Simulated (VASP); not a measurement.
# SbW2 (Fm-3m) in VASP: a series of runs

Aim: see how the results for SbW2 move with the level of theory and the settings. Levels: RPBE, revPBE, BLYP. Tasks: relaxation of cell and atoms.

Program: VASP 6.6.1. These are calculated values, not measurements. Logs are shortened: lines on timing, memory, paths and dates and some standing lists are left out, and cuts for length are marked.

## 1. The crystal as given

It takes space group Fm-3m (No. 225, cubic). Conventional cell: a = 6.266 Å, b = 6.266 Å, c = 6.266 Å, α = 90.00°, β = 90.00°, γ = 90.00°. Around Sb (site symmetry m-3m) lie 8 W at 2.71 Å. W (site symmetry -43m) is surrounded by 4 Sb at 2.71 Å.

The cell was built by a generator and needn't be a form met in nature.

## 2. Relaxation of cell and atoms, RPBE

Contents of INCAR:

```
SYSTEM = SbW2
  PREC = Accurate
  ENCUT = 600
  EDIFF = 1E-6
  ISMEAR = -1
  SIGMA = 0.05
  LREAL = .False.
  LASPH = .True.
  NELM = 100
  ALGO = Fast
  ISIF = 3
  LWAVE = .False.
  LCHARG = .False.
  GGA = RP
  IBRION = 2
  NSW = 60
  EDIFFG = -0.02
```

Contents of KPOINTS:

```
regular mesh
0
Gamma
  7 7 7
  0 0 0
```

Contents of POSCAR:

```
SbW2
1.0
    0.0000000000      3.1330100000      3.1330100000
    3.1330100000      0.0000000000      3.1330100000
    3.1330100000      3.1330100000      0.0000000000
Sb W
1 2
Direct
    0.5000000000      0.5000000000      0.5000000000
    0.2500000000      0.2500000000      0.2500000000
    0.7500000000      0.7500000000      0.7500000000
```

Potentials or basis: VASP PAW PBE potentials, release 64 (Sb, W_sv).

Started as:

```console
cat potpaw_PBE.64/Sb/POTCAR potpaw_PBE.64/W_sv/POTCAR > POTCAR
mpirun -np 1 vasp_std > vasp.out
```

OUTCAR:

```text
SYSTEM = SbW2
   PREC = Accurate
   ENCUT = 600
   EDIFF = 1E-6
   ISMEAR = -1
   LREAL = .False.
   LASPH = .True.
   NELM = 100
   ISIF = 3
   GGA = RP
   IBRION = 2
   NSW = 60
   EDIFFG = -0.02

 ion  position               nearest neighbor table
   1  0.500  0.500  0.500-   2 2.71   2 2.71   2 2.71   3 2.71   3 2.71   3 2.71   3 2.71   2 2.71

   2  0.250  0.250  0.250-   1 2.71   1 2.71   1 2.71   1 2.71   3 3.13   3 3.13   3 3.13   3 3.13
                             3 3.13   3 3.13
   3  0.750  0.750  0.750-   1 2.71   1 2.71   1 2.71   1 2.71   2 3.13   2 3.13   2 3.13   2 3.13
                             2 3.13   2 3.13

  LATTYP: Found a face centered cubic cell.
 ALAT       =     6.2660200000

  Lattice vectors:

 A1 = (   0.0000000000,   3.1330100000,   3.1330100000)
 A2 = (   3.1330100000,   0.0000000000,   3.1330100000)
 A3 = (   3.1330100000,   3.1330100000,   0.0000000000)

Analysis of symmetry for initial positions (statically):
=====================================================================
 Subroutine PRICEL returns:
 Original cell was already a primitive cell.

 Routine SETGRP: Setting up the symmetry group for a
 face centered cubic supercell.

 Subroutine GETGRP returns: Found 48 space group operations
 (whereof 48 operations were pure point group operations)
 out of a pool of 48 trial point group operations.

The static configuration has the point symmetry O_h .

Analysis of symmetry for dynamics (positions and initial velocities):
=====================================================================
 Subroutine PRICEL returns:
 Original cell was already a primitive cell.

 Routine SETGRP: Setting up the symmetry group for a
 face centered cubic supercell.

 Subroutine GETGRP returns: Found 48 space group operations
 (whereof 48 operations were pure point group operations)
 out of a pool of 48 trial point group operations.

The dynamic configuration has the point symmetry O_h .

 Subroutine INISYM returns: Found 48 space group operations
 (whereof 48 operations are pure point group operations),
 and found     1 'primitive' translations

----------------------------------------------------------------------------------------

                                     Primitive cell

  volume of cell :      61.5057

  direct lattice vectors                    reciprocal lattice vectors
[... 74 lines left out ...]
 SYSTEM =  SbW2
   PREC   = accura    normal or accurate (medium, high low for compatibility)
   ISTART =      0    job   : 0-new  1-cont  2-samecut
   ICHARG =      2    charge: 1-file 2-atom 10-const
   ISPIN  =      1    spin polarized calculation?
   LNONCOLLINEAR =      F non collinear calculations
   LSORBIT =      F    spin-orbit coupling
   LASPH  =      T    aspherical Exc in radial PAW
   ENCUT  =  600.0 eV  44.10 Ry    6.64 a.u.   8.85  8.85  8.85*2*pi/ulx,y,z
   NELM   =    100;   NELMIN=  2; NELMDL= -5     # of ELM steps
   EDIFF  = 0.1E-05   stopping-criterion for ELM
   LREAL  =      F    real-space projection
   EDIFFG = -.2E-01   stopping-criterion for IOM
   NSW    =     60    number of steps for IOM
   IBRION =      2    ionic relax: 0-MD 1-quasi-New 2-CG
   NFREE  =      1    steps in history (QN), initial steepest desc. (CG)
   ISIF   =      3    stress and relaxation
   ISYM   =      2    0-nonsym 1-usesym 2-fastsym
   POTIM  = 0.5000    time-step for ionic-motion
   TEBEG  =    0.0;   TEEND  =   0.0 temperature during run
   PSTRESS=    0.0 pullay stress
   NELECT =      33.0000    total number of electrons
   NUPDOWN=      -1.0000    fix difference up-down
   EMIN   =  10.00;   EMAX   =-10.00  energy-range for DOS
   EFERMI =   0.00;   METHOD = LEGACY
   ISMEAR =    -1;   SIGMA  =   0.05  broadening in eV -4-tet -1-fermi 0-gaus
   EFERMI_NEDOS =   21; number of points for ismear=-14 and -15
   IALGO  =     68    algorithm
   IMIX   =      4    mixing-type and parameters
     AMIX     =   0.40;   BMIX     =  1.00
     AMIX_MAG =   1.60;   BMIX_MAG =  1.00
  volume/ion in A,a.u.               =      20.50       138.35
  Fermi-wavevector in a.u.,A,eV,Ry     =   1.330274  2.513853 24.077255  1.769628
  Thomas-Fermi vector in A             =   2.459373
   LORBIT       =      0    0 simple, 1 ext, 2 COOP (PROOUT), +10 PAW based schemes
   GGA     = RP    functional components
   LHFCALC =     F    Hartree Fock is set to
   AEXX    =    0.0000 exact exchange contribution
   IVDW    =     0    specifies the selected vdW correction
   LEPSILON=     F    determine dielectric tensor
   LRPA    =     F    only Hartree local field effects (RPA)
 conjugate gradient relaxation of ions
 non-spin polarized calculation
 RMM-DIIS sequential band-by-band and
  energy-cutoff  :      600.00
  volume of cell :       61.51
 maximum number of plane-waves:      2085
   NGX = 17   NGY = 17   NGZ = 17

--------------------------------------- Ionic step        1  -------------------------------------------

 number of electron      33.0000001 magnetization

 Free energy of the ion-electron system (eV)
  ---------------------------------------------------
  ext. energy  EPLUGINS =         0.00000000
  ---------------------------------------------------
  free energy    TOTEN  =       -24.13106995 eV

  energy without entropy =      -24.09550605  energy(sigma->0) =      -24.11328800

------------------------ aborting loop because EDIFF is reached ----------------------------------------

  FORCE on cell =-STRESS in cart. coord.  units (eV):
  Direction    XX          YY          ZZ          XY          YZ          ZX
  --------------------------------------------------------------------------------------
  -------------------------------------------------------------------------------------
  Total        1.0215440      1.0215440      1.0215440     -0.0000000      0.0000000     -0.0000000
  in kB       26.6104570     26.6104570     26.6104570     -0.0000000      0.0000000     -0.0000000
  external PRESSURE =      26.6104570 kB  Pullay stress =       0.0000000 kB
[... 61 lines left out ...]
--------------------------------------- Ionic step        3  -------------------------------------------

 number of electron      33.0000003 magnetization

 Free energy of the ion-electron system (eV)
  ---------------------------------------------------
  ext. energy  EPLUGINS =         0.00000000
  ---------------------------------------------------
  free energy    TOTEN  =       -24.13902987 eV

  energy without entropy =      -24.10242530  energy(sigma->0) =      -24.12072758

 E-fermi :   9.2382     XC(G=0): -11.6142

 val. band max:        9.2235405038   @ k =  -0.4286   0.1429   0.0000
 cond. band min:       9.2474027045   @ k =   0.2857   0.2857   0.0000
 fundamental gap:      0.0238622007
 Fermi energy:         9.2381557326

 k-point     1 :       0.0000    0.0000    0.0000
  band No.  band energies     occupation
      1     -64.8938      2.00000
      2     -64.8661      2.00000
      3     -29.1828      2.00000
      4     -29.1828      2.00000
      5     -29.1828      2.00000
      6     -29.0063      2.00000
[... 479 lines left out ...]
  FREE ENERGIE OF THE ION-ELECTRON SYSTEM (eV)
  ---------------------------------------------------
  free  energy   TOTEN  =       -24.1390298688 eV

  energy  without entropy=      -24.1024252966  energy(sigma->0) =      -24.12072758

 reached required accuracy - stopping structural energy minimisation
```

OSZICAR:

```text
N       E                     dE             d eps       ncg     rms          rms(c)
DAV:   1     0.375136174733E+03    0.37514E+03   -0.20453E+04   832   0.186E+03
DAV:   2    -0.902222889358E+01   -0.38416E+03   -0.37776E+03   896   0.517E+02
DAV:   3    -0.245967562835E+02   -0.15575E+02   -0.14656E+02   996   0.968E+01
[... 40 lines left out ...]
RMM:   9    -0.241390836149E+02    0.47713E-06   -0.19984E-04  1047   0.107E-01    0.653E-02
RMM:  10    -0.241390970248E+02   -0.13410E-04   -0.45630E-05   806   0.334E-02    0.641E-02
RMM:  11    -0.241390324753E+02    0.64550E-04   -0.19520E-04  1086   0.819E-02    0.189E-02
RMM:  12    -0.241390292206E+02    0.32547E-05   -0.49558E-05   927   0.403E-02    0.712E-03
RMM:  13    -0.241390298688E+02   -0.64817E-06   -0.85388E-06   776   0.158E-02
   3 F= -.24139030E+02 E0= -.24120728E+02  d E =-.795992E-02
```

CONTCAR:

```text
SbW2
   1.00000000000000
    -0.0000000000000000    3.1495157466438140    3.1495157466438140
     3.1495157466438140    0.0000000000000000    3.1495157466438140
     3.1495157466438140    3.1495157466438140   -0.0000000000000000
  Sb              W
     1     2
Direct
     0.5000000000000000    0.5000000000000000    0.5000000000000000
     0.2500000000000000    0.2500000000000000    0.2500000000000000
     0.7500000000000000    0.7500000000000000    0.7500000000000000

  0.00000000E+00  0.00000000E+00  0.00000000E+00
  0.00000000E+00  0.00000000E+00  0.00000000E+00
  0.00000000E+00  0.00000000E+00  0.00000000E+00
```

Run time: 45 s. Hardware: 1 thread of Intel Xeon 6975P-C (Granite Rapids), shared host; peak memory 0.23 GiB.

Results:

- Free energy: -24.1390 eV
- Relaxed volume: 20.83 Å³/atom
- Relaxed cell: a = 4.454 Å, b = 4.454 Å, c = 4.454 Å, α = 60.00°, β = 60.00°, γ = 60.00°
- Space group after relaxing (to 0.05 Å): Fm-3m (No. 225)
- Energy gained by relaxing: 2.7 meV/atom
- Ionic steps: 3
- Pressure after relaxing: 0.0 GPa

The path:
```csv
step,energy change (eV),largest force (eV/Å),pressure (GPa),volume (Å³)
1,0.0000,0.0000,2.66,61.51
2,0.0265,0.0000,-5.03,64.59
3,-0.0080,0.0000,-0.03,62.48
```

Final structure:
```
Sb W
1.0
     0.00000    3.14952    3.14952
     3.14952    0.00000    3.14952
     3.14952    3.14952    0.00000
Sb W
1 2
Direct
  0.50000 0.50000 0.50000
  0.25000 0.25000 0.25000
  0.75000 0.75000 0.75000
```

Levels at points of the mesh, in eV from the Fermi level:
| k point | band 14 | band 15 | band 16 | band 17 | band 18 | band 19 | band 20 |
| --- | --- | --- | --- | --- | --- | --- | --- |
| (0.00, 0.00, 0.00) | -2.99 | 0.80 | 1.61 | 1.61 | 1.61 | 3.42 | 3.42 |

Caveat: the bands computed are all filled at some k points, so no gap is given; the PAW data sets were made with another functional, which shifts forces and pressure a little. The run has no spin-orbit coupling, so splittings on Sb, W are missing.

(Part 1 of 2 ends here.)

Checking the settings:

The output of one of the VASP runs behind these results (SbW2, RPBE, 7×7×7 mesh) holds a warning:

```
Your highest band is occupied at some k-points! Unless you are
performing a calculation for an insulator or semiconductor, without
unoccupied bands, you have included TOO FEW BANDS!! Please increase
the parameter NBANDS in file INCAR to ensure that the highest band
is unoccupied at all k-points. It is always recommended to include
a few unoccupied bands to accelerate the convergence of
molecular-dynamics runs (even for insulators or semiconductors),
since the presence of unoccupied bands improves wavefunction
prediction and helps to suppress 'band-crossings'.
```

With 20 bands the highest one wasn't always empty. A run without an empty band can't tell whether further states should be occupied, and if they should, its results are off.

So the calculation was run again with this line in the INCAR, and nothing else changed:

```
NBANDS = 28
```

The warning no longer appears.

|  | first run | second run |
| --- | --- | --- |
| energy per atom, σ → 0 (eV) | -8.0402 | -8.0402 |
| relaxed volume per atom (Å³) | 20.83 | 20.83 |
| relaxed length of the first cell vector (Å) | 4.454 | 4.454 |

Here the values hardly move, which could only be known by checking.

Both runs used VASP 6.6.1, the later one in a build with local bug fixes that don't change this comparison. The second took 66 s on one core of an Intel Xeon 6975P-C, on a shared host.
